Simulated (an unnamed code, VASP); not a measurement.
## Cross-check of Zn between VASP and the unnamed code

One calculation is typed for both programs; each brings its own data sets. How far apart do they land? Of the first pair: The structure shown is the start of the unnamed-code relaxation below; VASP solves that cell, so the two are compared at the walk's first step.

Program: the unnamed code. Level of theory: plane waves, with VASP 6.6.1 beside it; single point at LDA. Results are calculated unless marked as measured.

## 1. Set-up

The cell holds 4 atoms: 4 Zn. Cell: a = 2.660 Å, b = 2.660 Å, c = 38.650 Å, α = 90.0°, β = 90.0°, γ = 120.0°. It derives from Zn. Vacuum lies along c. The height across the vacuum is the one that the program set for its solve, not the one typed.

Structure file:

```cif
data_structure
_symmetry_space_group_name_H-M 'P 1'
_symmetry_Int_Tables_number 1
_cell_length_a 2.6600
_cell_length_b 2.6600
_cell_length_c 38.6500
_cell_angle_alpha 90.000
_cell_angle_beta 90.000
_cell_angle_gamma 120.000
_cell_volume 236.83
loop_
_atom_site_label
_atom_site_type_symbol
_atom_site_fract_x
_atom_site_fract_y
_atom_site_fract_z
_atom_site_occupancy
Zn1 Zn 0.33333 0.66667 0.16818 1
Zn2 Zn 0.66667 0.33333 0.23221 1
Zn3 Zn 0.33333 0.66667 0.29625 1
Zn4 Zn 0.66667 0.33333 0.36028 1
```

## 2. The unnamed code: relaxation, LDA

The unnamed code runs on its PAW soft_1 files.

The two programs are compared at the cell with which this relaxation starts, whose forces are those of its first step.

File input.yaml:

```yaml
crystal:
  lattice:
    - [2.66, 0.0, 0.0]
    - [-1.33, 2.30363, 0.0]
    - [0.0, 0.0, 20.425]
  atoms:
    - { symbol: Zn, position: [0.333333, 0.666667, 0.318237] }
    - { symbol: Zn, position: [0.666667, 0.333333, 0.439412] }
    - { symbol: Zn, position: [0.333333, 0.666667, 0.560588] }
    - { symbol: Zn, position: [0.666667, 0.333333, 0.681763] }
  periodic: [true, true, false]
kpoints:
  mp_grid: { grid: [18, 18, 1] }
hamiltonian:
  xc: lda
  pseudopotentials: { kind: paw, paw: { folder: soft_1 }, xc_functional: pbe }
scf:
  occupations: { method: gaussian, width: 0.1 }
output:
  forces: true
  stress: true
  eigenvalues: true
  write_density: true
  write_potential: true
  elf: true
  volumetric_format: npy
relax:
  adjacent_minimum: "off"
  f_tol: 0.005
  max_steps: 80
  cell: { stress_2d_tol: 0.02 }
```

Started as:

```
$ dft run input.yaml --threads 8 --pin off --max-ram 16384MiB --backend cpu --events-out ev --progress --plain --runs-dir out
```

Numbers of over 12 decimals in the logs are rounded to 6 here.

The log of the run:

```text
Warning: crystal.periodic: the lattice vector that does not repeat stood 0.000° off the slab's normal, 20.425 Å along it as the deck builds it. The run solves the slab on a vector along the normal, 38.650 Å long, with every atom where it was (on the deck's vector they left 13.00 Å outside them, and the widest stretch free of ions among them is 2.48 Å). A fractional position that the run reports is one of the run's ce [...]
[...]
preconditioner: auto → LDOS  [insulator: Δε(μ)=0.166 eV  Ē_g=10.948 eV  σ=0.100 eV  W_gap=0.69  n_scr=26 (ndim 8)  ℏωp=17.5 eV  f_vac=0.715  D(μ)=0.69/eV (n_scr^D=8)  ε∞_Penn≈3.6  β→1.0]
SCF iter   2: F=—  HF=-12984.715170 eV  |F-HF|=—  |Δ(HF+E_count)|=   5.06e-4  Δρ=1.23e-3  dr2=3.28e-3  ethr=2.87e-6  ⟨swp⟩=2.6  Hψ=2329  notcnv=0  recentre
SCF iter   3: F=—  HF=-12984.714448 eV  |F-HF|=—  |Δ(HF+E_count)|=   7.22e-4  Δρ=4.22e-4  dr2=2.21e-4  ethr=2.87e-6  ⟨swp⟩=2.8  Hψ=2723  notcnv=0
SCF iter   4: F=—  HF=-12984.714413 eV  |F-HF|=—  |Δ(HF+E_count)|=   3.54e-5  Δρ=1.06e-4  dr2=1.78e-5  ethr=4.61e-7  ⟨swp⟩=2.3  Hψ=2151  notcnv=0
iter 5 did not close the SCF: its close was put off until two iterations running show no level that it waits for move by more than its bar (scf_convergence_deferred on its scf_iter line)
SCF iter   5: F=-12984.714411 eV  HF=-12984.714409 eV  |F-HF|=1.70e-6  |Δ(HF+E_count)|=   3.62e-6  Δρ=1.56e-5  dr2=3.56e-7  ethr=8.33e-10  ⟨swp⟩=19.8  Hψ=17796  notcnv=0
SCF iter   6: F=-12984.714411 eV  HF=-12984.714411 eV  |F-HF|=9.48e-8  |Δ(HF+E_count)|=   1.71e-6  Δρ=4.34e-6  dr2=3.39e-8  ethr=7.42e-10  ⟨swp⟩=14.5  Hψ=12690  notcnv=0
SCF 4 converged in 6 iterations: F = -12984.714411 eV  dr2 = 3.39e-8
relax step   4: F+E_penalty+E_count = -12984.71441082 eV  Δ(F+E_penalty+E_count) = -3.420e-3 eV  max|allowed force component| = 7.232e-3 eV/Å  Δτ_max = 0.0407 Å  P = -0.007 N/m  Ω = 215.560 Å³  energy of the carried Pulay correction = +1.962e-3 eV  fix = [c, alpha, beta]  reactions: c -0.000 N/m  (6 SCF iters, dr2 threshold 4.00e-7 eV, accepted)
[...]
relax step   5: F+E_penalty+E_count = -12984.71442155 eV  Δ(F+E_penalty+E_count) = -1.074e-5 eV  max|allowed force component| = 3.599e-4 eV/Å  Δτ_max = 0.0017 Å  P = -0.007 N/m  Ω = 215.577 Å³  energy of the carried Pulay correction = +1.960e-3 eV  fix = [c, alpha, beta]  reactions: c -0.000 N/m  (5 SCF iters, dr2 threshold 3.27e-9 eV, accepted)
[...]
relax step   6: F+E_penalty+E_count = -12984.71215467 eV  Δ(F+E_penalty+E_count) = +2.267e-3 eV  max|allowed force component| = 4.483e-4 eV/Å  Δτ_max = 0.0000 Å  P = +0.005 N/m  Ω = 215.577 Å³  fix = [c, alpha, beta]  reactions: c +0.000 N/m  stress off target by 5.36e-3 N/m on what of the cell is left free  SCF on the basis re-selected at this cell (its energy is not comparable with the rows above)  (10 SCF iters)
basis re-selected at this cell: Δ(F+E_penalty+E_count) = +2.267e-3 eV, ΔP = +0.013 N/m vs the last step (what re-selecting the basis moved, of the pressure what is left beyond the Pulay correction that the steps carried, after the strain that the cell walked since its last selection, with what the two solves' SCF thresholds leave and, on support functions, any second-order correction that the steps lacked; it is no m [...]
SCF converged after 10 iterations
Free energy (F): -12984.712155 eV
Harris-Foulkes:  -12984.712155 eV  (|F-HF|=1.60e-10)
Internal energy: -12984.708681 eV  (E = F + TS)
E sigma→0 (E₀):  -12984.710418 eV
Entropy (-TS):   -0.003474 eV (-0.869 meV/atom)
Fermi energy:    -4.484143 eV
--- Per-component energies (eV) ---
  E_band       = -555.981838
  E_kinetic    = 598.277743
  E_local      = -253058.189641  (includes V_loc(G=0)·N_el)
  E_nonlocal   = 3273.328048
  E_hartree    = 125258.664297
  E_xc         = -315.236794
  E_vxc        = -211.889104  (∫ρ·V_xc dr)
  E_paw        = -7291.527979  (= ΣΔE_a)
  E_vpaw       = -1674.836563  (= ΣTr[D̂ρ^β])
  E_aug_tail   = -0.000961  (compensation charges beyond the density's cutoff)
  E_ewald      = 118543.748032
  E_core_change = 6.228574  (= ΣΔE_core)
  E_smearing   = -0.003474  (= −TS)
  E_closure    = -0.000000  (closes the sum)
  Σ components = -12984.712155   (vs F -12984.712155, Δ=0.00e0)
--- Forces (eV/Å), atoms counted from 1 ---
  atom   1  Zn     0.00000000     0.00000000    -0.00006702
  atom   2  Zn    -0.00000000    -0.00000000    -0.00044825
  atom   3  Zn     0.00000000     0.00000000     0.00044825
  atom   4  Zn    -0.00000000    -0.00000000     0.00006702
  max |Σ_I F_I| component: 3.70e-17 eV/Å
--- 2D stress c σ (N/m, compression-positive) ---
        0.005364      -0.000000       0.000000
       -0.000000       0.005364      -0.000000
        0.000000      -0.000000       0.000000
  P = ½ c Tr σ = 0.0054 N/m
--- Band table (eV; the first three rows and the last of 37) ---
  k-point 0: bands = ["-15.6164", "-14.5526", "-13.6926", "-13.6121", "-12.7006", "-12.4792", "-12.4792", "-12.4444", "-12.4444", "-12.4061", "-12.1003", "-12.1003", "-12.0957", "-12.0957", "-11.9011", "-11.9011", "-11.7588", "-11.7588", "-11.5344", "-11.4664", "-11.4664", "-11.4647", "-11.4647", "-9.2257", "-7.2603", "-3.7535", "-1.2114 (-1.2115°)", "-0.2043", "0.2974"]
  k-point 1: bands = ["-15.5153", "-14.4579", "-13.6183", "-13.5568", "-12.6898", "-12.4954", "-12.4624", "-12.4520", "-12.4181", "-12.4126", "-12.1166", "-12.1139", "-12.0768", "-12.0695", "-11.9213", "-11.9068", "-11.8845", "-11.7607", "-11.5175", "-11.4951", "-11.4703", "-11.4681", "-11.3488", "-9.1489", "-7.1175", "-3.6589", "-1.1201 (-1.1202°)", "-0.1079", "0.3930"]
  k-point 2: bands = ["-15.2172", "-14.1839", "-13.4124", "-13.4047", "-12.6647", "-12.5384", "-12.5026", "-12.4353", "-12.3730", "-12.3419", "-12.1890", "-12.1525", "-12.0896", "-12.0202", "-11.9946", "-11.9099", "-11.8901", "-11.7655", "-11.6032", "-11.5588", "-11.4818", "-11.4778", "-11.0751", "-8.9239", "-6.7065", "-3.3749", "-0.8463 (-0.8464°)", "0.1812", "0.6798"]
  k-point 36: bands = ["-12.8614", "-12.7536", "-12.7536", "-12.5926", "-12.5891", "-12.5891", "-12.5880", "-12.2871", "-12.2871", "-12.2031", "-12.0460", "-12.0451", "-12.0386", "-12.0386", "-11.9516", "-11.8545", "-11.7062", "-11.7062", "-11.5623", "-11.5623", "-3.9366", "-3.9366", "-3.8630", "-2.9000", "-2.9000", "-2.6861", "-1.2529", "-0.8369", "-0.8369"]
  ° read free of the cell's end (the report's vacuum.weakly_bound_levels)
--- Relaxed structure (5 steps of the walk, 5 accepted, 1 SCFs on fresh bases) ---
  F+E_penalty+E_count = -12984.71215467 eV   max|allowed force component| = 4.483e-4 eV/Å   (the final SCF, on the basis selected at the relaxed cell)
  cell:  # Å, volume = 215.5773 Å³
    - [2.537822, 0.0, 0]
    - [-1.268911, 2.197819, 0]
    - [0, 0, 38.650037]
  atoms:
    - { symbol: Zn, position: [0.333333, 0.666667, 0.172492] }
    - { symbol: Zn, position: [0.666667, 0.333333, 0.234158] }
    - { symbol: Zn, position: [0.333333, 0.666667, 0.294302] }
    - { symbol: Zn, position: [0.666667, 0.333333, 0.355968] }
```

Wall time 19 s (8 threads of Arm Neoverse V2, shared host); peak memory 0.79 GiB.

## 3. VASP: single point, LDA, start cell, pair 1

The same cell, functional (in two slightly different forms), mesh and smearing now go to VASP, with its own data sets.

Lines of VASP's logs that name or quote its potential files are left out.

File INCAR:

```
SYSTEM = Zn
PREC = Accurate
ENCUT = 400
EDIFF = 1E-06
NELM = 120
ISMEAR = 0
SIGMA = 0.1
LREAL = .FALSE.
ALGO = Normal
GGA = CA
NBANDS = 30
LORBIT = 11
LWAVE = .FALSE.
LCHARG = .FALSE.
ISIF = 2
LDIPOL = .TRUE.
IDIPOL = 3
DIPOL = 0.5 0.5 0.264
LVHAR = .TRUE.
LASPH = .TRUE.
GGA_COMPAT = .FALSE.
NELMDL = -8
KPAR = 2
```

File POSCAR:

```
Zn
1.0
    2.6600010000      0.0000000000      0.0000000000
   -1.3300010000      2.3036290000      0.0000000000
    0.0000000000      0.0000000000     38.6500370000
Zn
4
Direct
    0.3333335310      0.6666668114      0.1681755440
    0.6666668449      0.3333331886      0.2322116794
    0.3333335310      0.6666668114      0.2962483581
    0.6666668449      0.3333331886      0.3602844934
```

File KPOINTS:

```
Automatic mesh
0
Gamma
18 18 1
0 0 0
```

Potentials, in the order of the species: Zn (LDA family, release 64).

Started as:

```
$ mpirun -np 2 vasp_std
```

The log of the run:

```text
[banner, memory and clock lines left out]
running    2 mpi-ranks, on    1 nodes
 distrk:  each k-point on    1 cores,    2 groups
 distr:  one band on    1 cores,    1 groups

 POSCAR found type information on POSCAR Zn
 POSCAR found :  1 types and       4 ions
 LDA part: xc-table for (Slater(with rela. corr.)+CA(PZ))
 , standard interpolation
 POSCAR, INCAR and KPOINTS ok, starting setup
 FFT: planning ... GRIDC
 FFT: planning ... GRID_SOFT
 FFT: planning ... GRID
 WAVECAR not read
 entering main loop
       N       E                     dE             d eps       ncg     rms          rms(c)
DAV:   1     0.244825711876E+03    0.24483E+03   -0.19825E+04  2308   0.133E+03
DAV:   2     0.911028177890E+01   -0.23572E+03   -0.23154E+03  2336   0.322E+02
DAV:   3    -0.717806535553E+01   -0.16288E+02   -0.16222E+02  2550   0.109E+02
DAV:   4    -0.737644555287E+01   -0.19838E+00   -0.19832E+00  2556   0.119E+01
DAV:   5    -0.737869006188E+01   -0.22445E-02   -0.22443E-02  2664   0.956E-01
DAV:   6    -0.737874370488E+01   -0.53643E-04   -0.53643E-04  2566   0.132E-01
DAV:   7    -0.737874600632E+01   -0.23014E-05   -0.23017E-05  2580   0.198E-02
DAV:   8    -0.737874611476E+01   -0.10844E-06   -0.10808E-06  1734   0.380E-03    0.524E+00
DAV:   9    -0.694028011028E+01    0.43847E+00   -0.21962E+00  2454   0.243E+01    0.392E+00
DAV:  10    -0.691144634188E+01    0.28834E-01   -0.10536E-01  2480   0.628E+00    0.223E+00
DAV:  11    -0.689485776649E+01    0.16589E-01   -0.40761E-02  2428   0.723E+00    0.394E-01
DAV:  12    -0.689329513187E+01    0.15626E-02   -0.10471E-02  2626   0.383E+00    0.113E-01
DAV:  13    -0.689341795111E+01   -0.12282E-03   -0.52929E-03  2394   0.143E+00    0.762E-02
DAV:  14    -0.689349052070E+01   -0.72570E-04   -0.21205E-03  2430   0.977E-01    0.342E-02
DAV:  15    -0.689350621911E+01   -0.15698E-04   -0.23334E-04  2420   0.244E-01    0.195E-02
DAV:  16    -0.689352603729E+01   -0.19818E-04   -0.72392E-05  2408   0.199E-01    0.665E-03
DAV:  17    -0.689354765394E+01   -0.21617E-04   -0.10786E-05  2336   0.113E-01    0.412E-03
DAV:  18    -0.689357963455E+01   -0.31981E-04   -0.80839E-06  2080   0.336E-02    0.297E-03
DAV:  19    -0.689359309927E+01   -0.13465E-04   -0.31583E-06  1938   0.322E-02    0.410E-03
DAV:  20    -0.689360043061E+01   -0.73313E-05   -0.12365E-06  1410   0.298E-02    0.631E-04
DAV:  21    -0.689360752461E+01   -0.70940E-05   -0.60577E-07  1380   0.102E-02    0.122E-03
DAV:  22    -0.689360938632E+01   -0.18617E-05   -0.22507E-07  1422   0.103E-02    0.328E-04
DAV:  23    -0.689361098164E+01   -0.15953E-05   -0.57481E-08  1344   0.475E-03    0.580E-04
DAV:  24    -0.689361165582E+01   -0.67418E-06   -0.47489E-08  1350   0.752E-03
   1 F= -.68936117E+01 E0= -.68911823E+01  d E =-.485872E-02
```

Hardware: 2 MPI ranks of Intel Xeon Platinum 8259CL at 2.50GHz (Skylake/Cascade Lake), shared host.

OUTCAR, selected parts (step 3):

```text
ion  position               nearest neighbor table
   1  0.333  0.667  0.168-   2 2.91   2 2.91   2 2.91
   2  0.667  0.333  0.232-   1 2.91   1 2.91   1 2.91   3 2.91   3 2.91   3 2.91
   3  0.333  0.667  0.296-   4 2.91   4 2.91   4 2.91   2 2.91   2 2.91   2 2.91
   4  0.667  0.333  0.360-   3 2.91   3 2.91   3 2.91

  LATTYP: Found a hexagonal cell.
 ALAT       =     2.6600010000
 C/A-ratio  =    14.5300836353

 Subroutine GETGRP returns: Found 12 space group operations
 (whereof  6 operations were pure point group operations)

The static configuration has the point symmetry C_3v.
 The point group associated with its full space group is D_3d.

 Found     37 irreducible k-points:

   k-points           NKPTS =     37   k-points in BZ     NKDIM =     37   number of bands    NBANDS=     30

   dimension x,y,z NGX =    18 NGY =   18 NGZ =  252
   dimension x,y,z NGXF=    36 NGYF=   36 NGZF=  504

   ENCUT  =  400.0 eV  29.40 Ry    5.42 a.u.   4.34  4.34 63.03*2*pi/ulx,y,z

   NELECT =      48.0000    total number of electrons

 k-points in reciprocal lattice and weights: Automatic mesh
   0.00000000  0.00000000  0.00000000       0.003
   0.05555556  0.00000000  0.00000000       0.019
   0.11111111  0.00000000  0.00000000       0.019
   0.16666667  0.00000000  0.00000000       0.019
   0.22222222  0.00000000  0.00000000       0.019
   0.27777778  0.00000000  0.00000000       0.019
   0.33333333  0.00000000  0.00000000       0.019
   0.38888889  0.00000000  0.00000000       0.019
   0.44444444  0.00000000  0.00000000       0.019
[...]
0.33333333  0.27777778  0.00000000       0.037
   0.33333333  0.33333333  0.00000000       0.006

 dipolmoment           0.000000      0.000000     -0.000011 electrons x Angstroem

 average (electrostatic) potential at core
       1 -43.2333       2 -43.4311       3 -43.4313       4 -43.2336

 E-fermi :  -2.6155

 k-point     1 :       0.0000    0.0000    0.0000
  band No.  band energies     occupation
    ...
     21      -9.5230      2.00000
     22      -9.5230      2.00000
     23      -9.2050      2.00000
     24      -7.1546      2.00000
     25      -4.9096      2.00000
     26      -1.9229      0.00000
     27       0.5975      0.00000
     28       1.6098      0.00000
     29       1.8280      0.00000
     30       2.1778      0.00000

 k-point     2 :       0.0556    0.0000    0.0000
  band No.  band energies     occupation
    ...
     21      -9.5289      2.00000
     22      -9.5251      2.00000
     23      -9.0991      2.00000
     24      -7.0874      2.00000
     25      -4.7888      2.00000
     26      -1.8334      0.00000
     27       0.6815      0.00000
     28       1.6975      0.00000
     29       1.9154      0.00000
     30       2.2651      0.00000

 k-point     3 :       0.1111    0.0000    0.0000
  band No.  band energies     occupation
    ...
     21      -9.5370      2.00000
     22      -9.5312      2.00000
     23      -8.8580      2.00000
     24      -6.8855      2.00000
     25      -4.4366      2.00000
     26      -1.5654      0.00000
     27       0.9333      0.00000
     28       1.9605      0.00000
     29       2.1777      0.00000
     30       2.5271      0.00000

  Total       -4.6880289     -4.6880311     -2.5069093      0.0000010      0.0000000      0.0000000
  in kB      -31.7144080    -31.7144234    -16.9591842      0.0000069      0.0000000      0.0000000
  external PRESSURE =     -26.7960052 kB  Pullay stress =       0.0000000 kB

  energy-cutoff  :      400.00
  volume of cell :      236.83
      direct lattice vectors                 reciprocal lattice vectors
     2.660001000  0.000000000  0.000000000     0.375939708  0.217048921  0.000000000
    -1.330001000  2.303629000  0.000000000     0.000000000  0.434097678  0.000000000
     0.000000000  0.000000000 38.650037000     0.000000000  0.000000000  0.025873196

 POSITION                                       TOTAL-FORCE (eV/Angst)
 -----------------------------------------------------------------------------------
     -0.00000      1.53575      6.49999         0.000000     -0.000000      0.277934
      1.33000      0.76788      8.97499        -0.000000      0.000000      0.088807
     -0.00000      1.53575     11.45001         0.000000      0.000000     -0.088807
      1.33000      0.76788     13.92501        -0.000000      0.000000     -0.277934
 -----------------------------------------------------------------------------------
    total drift:                               -0.000221      0.000006     -0.001395

  FREE ENERGIE OF THE ION-ELECTRON SYSTEM (eV)
  ---------------------------------------------------
  free  energy   TOTEN  =        -6.8936116558 eV

  energy  without entropy=       -6.8887529330  energy(sigma->0) =       -6.89118229

 vacuum level on the upper side and lower side of the slab         1.846         1.847

 total charge
# of ion       s       p       d       tot
------------------------------------------
    1        0.615   0.407   9.717  10.739
    2        0.606   0.451   9.720  10.777
    3        0.606   0.451   9.720  10.777
    4        0.615   0.407   9.717  10.739
--------------------------------------------------
tot          2.442   1.717  38.873  43.032

[... 3 further parts left out ...]
```

The run ends at a pressure of -2.68 GPa, with forces up to 0.28 eV/Å.

(Part 1 of 2 ends here.)

[Lines on the potential files, build, host, timing and source positions are cut from VASP's logs without a mark.]

[Logs are printed without paths, hosts, clocks, repeated set-up lines and the standing remarks that a program may print on its own settings, such as how far it seeks lower states.]

[Hosts, paths, dates, database ids (printed as entryN), source tags and the programs' standing remarks are cut or masked in the printed files.]
